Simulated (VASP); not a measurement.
A run of VASP 6.6.1 is set up as follows.

The input INCAR:

```
SYSTEM = MgMn2Co2O8
PREC     = Accurate       ! precision mode
ENCUT    = 520            ! plane-wave cutoff, eV
EDIFF    = 1E-8           ! SCF threshold, eV
ISMEAR   = -1             ! smearing method
SIGMA    = 0.02           ! smearing width, eV
LREAL    = .FALSE.        ! projectors in reciprocal space
LASPH    = .TRUE.         ! aspherical terms in the spheres
NELM     = 200            ! most SCF steps
ALGO     = Normal         ! electronic algorithm
ISIF     = 2              ! what is computed and relaxed
LWAVE    = .FALSE.        ! write WAVECAR
LCHARG   = .FALSE.        ! write CHGCAR
ISPIN    = 2              ! spin polarisation
MAGMOM   = 0 3 3 4 4 0 0 0 0 0 0 0 0 ! initial moments
LORBIT   = 11             ! projections on sites
LMAXMIX  = 4              ! l up to which the mixer works
GGA      = PE             ! functional
LEFG     = .TRUE.       
NBANDS   = 77             ! bands
GGA_COMPAT= .FALSE.
```

The input KPOINTS:

```
Automatic mesh
0
G
  5 5 5
  0 0 0
```

File POSCAR:

```
MgMn2Co2O8
1.0
   -2.8946014273      2.9183072264      4.0859217216
    2.8946014273     -2.9183072264      4.0859217216
    2.8946014273      2.9183072264     -4.0859217216
Mg Mn Co O
1 2 2 8
Direct
    0.9104770000      0.9104770000      0.0000000000
    0.7819830000      0.5361190000      0.2458640000
    0.2902550000      0.5361190000      0.7541360000
    0.2907240000      0.0442490000      0.7535250000
    0.2907240000      0.5371990000      0.2464750000
    0.0548010000      0.7753815000      0.2794195000
    0.4959620000      0.7753815000      0.7205805000
    0.0507280000      0.3265480000      0.2758200000
    0.0507280000      0.7749080000      0.7241800000
    0.5252620000      0.3041350000      0.7788730000
    0.5252620000      0.7463890000      0.2211270000
    0.0876520000      0.3041610000      0.7834910000
    0.5206700000      0.3041610000      0.2165090000
```

Potentials or basis: VASP PAW PBE potentials, release 64 (Mg_sv, Mn_sv, Co_sv, O).

The run is started by

```bash
$ cat potpaw_PBE.64/Mg_sv/POTCAR potpaw_PBE.64/Mn_sv/POTCAR potpaw_PBE.64/Co_sv/POTCAR potpaw_PBE.64/O/POTCAR > POTCAR
$ mpirun -np 1 vasp_std > vasp.out
```

Problem. Predict the site moments.

Solution. Mg +0.00; Mn +2.71; Co +0.08; O +0.01, -0.00, +0.00 (equal values listed once) μB.

Problem. Predict the band gap on the k mesh.

Solution. 0.51 eV (least direct gap 0.58 eV).

Electric field gradients, principal values (V/Å²):
```tsv
atom	least	middle	greatest (by size)
1 Mg	1.269	1.392	-2.660
2 Mn	7.606	15.345	-22.951
3 Mn	7.614	15.345	-22.960
4 Co	-4.367	-11.890	16.257
5 Co	-4.362	-11.895	16.257
6 O	10.756	19.429	-30.185
7 O	10.755	19.429	-30.185
8 O	9.151	16.928	-26.079
9 O	9.152	16.928	-26.080
10 O	11.576	20.771	-32.347
11 O	11.575	20.770	-32.345
12 O	15.161	24.852	-40.013
13 O	15.163	24.853	-40.015
```

Caveat: semilocal functionals underestimate gaps, and a narrow one can read as zero; without QUAD_EFG the Cq values of the log hold for a quadrupole moment of 1 mb, not for the nuclei; the run started ferromagnetic, and an antiferromagnetic order may lie lower in energy. A k mesh can miss the band edges.

Refining the calculation:

A setting needs another look in the VASP run above. ENCUT = 520 eV leaves little margin over the default cutoff (ENMAX) of the Mg_sv potential. An incomplete basis shows most in the stress, where it acts as a false pressure (Pulay stress), and so also in a relaxed cell. The usual choice for stresses is about 1.3 times the largest ENMAX.

The run was repeated with this line in the INCAR, and nothing else changed:

```
ENCUT = 650
```

|  | first run | second run |
| --- | --- | --- |
| pressure (GPa) | -5.65 | -5.15 |
| gap on the k mesh (eV) | 0.51 | 0.51 |

With the change the pressure rises by 0.50 GPa. As far as this setting goes, the second run's values are the better ones. The other settings and the input cell are as before, and weren't tested.

Both runs used VASP 6.6.1, the later one in a build with local bug fixes that don't change this comparison. The second took 23 min on one core of an Intel Xeon 6975P-C, on a shared host.
